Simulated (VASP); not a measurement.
Set up this calculation in VASP 6.6.1, as the native input.

* Task: G0W0 quasiparticle levels
* Functional: PBE
* Potentials or basis: VASP PAW PBE potentials, release 64 (Sr_sv_GW, Te_GW)
* Cutoff: 500 eV
* k mesh: 4 × 4 × 4
* Occupations: gaussian, width 0.01 eV
* Spin: no spin polarisation
* Dipole correction: no
* GW scheme: G0W0
* GW iterations: 1
* Cutoff of the response function: 140
* Frequency points: 48
* Empty bands: 255
* Further INCAR settings: ALGO = EVGW0; EDIFF = 1e-08; NBANDS = 263

The system is SrTe.

```
Sr Te
1.0
     4.07897    0.00000    0.00000
     0.00000    4.07897    0.00000
     0.00000    0.00000    4.07897
Sr Te
1 1
Direct
  0.00000 0.00000 0.00000
  0.50000 0.50000 0.50000
```

One way to write it, as run:

POSCAR

```
SrTe
1.0
    4.0789689554      0.0000000000      0.0000000000
    0.0000000000      4.0789689554      0.0000000000
    0.0000000000      0.0000000000      4.0789689554
Sr Te
1 1
Direct
    0.0000000000      0.0000000000      0.0000000000
    0.5000000000      0.5000000000      0.5000000000
```

INCAR.step1

```
PREC     = Accurate       # precision mode
ENCUT    = 500            # plane-wave cutoff, eV
EDIFF    = 1E-8           # SCF threshold, eV
ISMEAR   = 0              # smearing method
SIGMA    = 0.01           # smearing width, eV
LREAL    = False          # projectors in reciprocal space
LASPH    = True           # aspherical terms in the spheres
NELM     = 100            # most SCF steps
ALGO     = Normal         # electronic algorithm
LWAVE    = True           # write WAVECAR
LCHARG   = False          # write CHGCAR
GGA      = PE             # functional
```

INCAR.step2

```
PREC     = Accurate       # precision mode
ENCUT    = 500            # plane-wave cutoff, eV
EDIFF    = 1E-8           # SCF threshold, eV
ISMEAR   = 0              # smearing method
SIGMA    = 0.01           # smearing width, eV
LREAL    = False          # projectors in reciprocal space
LASPH    = True           # aspherical terms in the spheres
NELM     = 1              # most SCF steps
ALGO     = Exact          # electronic algorithm
LWAVE    = True           # write WAVECAR
LCHARG   = False          # write CHGCAR
GGA      = PE             # functional
NBANDS   = 263            # bands
LOPTICS  = True           # frequency-dependent dielectric function
ISTART   = 1
```

INCAR.step3

```
PREC     = Accurate       # precision mode
ENCUT    = 500            # plane-wave cutoff, eV
EDIFF    = 1E-8           # SCF threshold, eV
ISMEAR   = 0              # smearing method
SIGMA    = 0.01           # smearing width, eV
LREAL    = False          # projectors in reciprocal space
LASPH    = True           # aspherical terms in the spheres
ALGO     = EVGW0          # electronic algorithm
LWAVE    = False          # write WAVECAR
LCHARG   = False          # write CHGCAR
GGA      = PE             # functional
NELMGW   = 1            
NBANDS   = 263            # bands
ENCUTGW  = 140.0          # cutoff of the response function
NOMEGA   = 48             # frequency points
PRECFOCK = Fast         
ISTART   = 1            
NBANDSGW = 16
```

KPOINTS

```
Automatic mesh
0
Gamma
  4 4 4
```

Potentials or basis: VASP PAW PBE potentials, release 64 (Sr_sv_GW, Te_GW).

The run is started by

```sh
$ cat potpaw_PBE.64/Sr_sv_GW/POTCAR potpaw_PBE.64/Te_GW/POTCAR > POTCAR
$ cp INCAR.step1 INCAR
$ mpirun -np 1 vasp_std > vasp.out
$ cp INCAR.step2 INCAR
$ mpirun -np 1 vasp_std > vasp.out
$ cp INCAR.step3 INCAR
$ mpirun -np 1 vasp_std > vasp.out
```

Results of the run:

```json
{
 "Quasiparticle gap": "1.36 eV",
 "Least direct quasiparticle gap": "1.36 eV",
 "Band gap of the starting levels on the mesh": "0.44 eV",
 "Least direct gap of the starting levels on the mesh": "0.44 eV"
}
```

Caveat: the k points lie up to 0.39 Å⁻¹ apart; screening cutoff and mesh are small and nothing is extrapolated, so the quasiparticle values aren't converged; spin-orbit coupling is left out, which moves the levels of the heavy elements.

It took 4.4 min on 1 thread of Intel(R) Xeon(R) 6975P-C (Granite Rapids) (shared host), peak memory 0.96 GiB.

A second look at the settings:

There is a warning in the output of the VASP run above:

```
Automatic setting of frequency mesh for GW failed. Frequency mesh
properly not suitable for determining QP energies. Consider
increasing number of kpoints.
```

The frequency grid, with NOMEGA = 48 and OMEGAMAX left to VASP, is too coarse for a Kohn–Sham gap of 0.44 eV. The warning speaks of k-points, but it appears when OMEGAMAX/NOMEGA is more than about half the Kohn–Sham gap, and a denser frequency grid ends it on the same k mesh.

So the calculation was run again with these lines in the INCAR, and nothing else changed:

```
NOMEGA = 160
OMEGAMAX = 30
```

The warning no longer appears. A third run, with NOMEGA = 256, tests whether that is enough.

|  | first run | second run | third run |
| --- | --- | --- | --- |
| quasiparticle gap (eV) | 1.36 | 1.28 | 1.27 |

The coarse grid made the gap 0.08 eV wider than the second run's. Refining further moves it by only 0.01 eV, so about 1.27 eV is the value to keep from these settings. The k mesh, the bands and the response cutoff are unchanged, so this says nothing about their convergence.

All runs used VASP 6.6.1, the later ones in a build with local bug fixes that don't change this comparison. The second took 5.5 min on one core of an Intel Xeon 6975P-C, on a shared host.
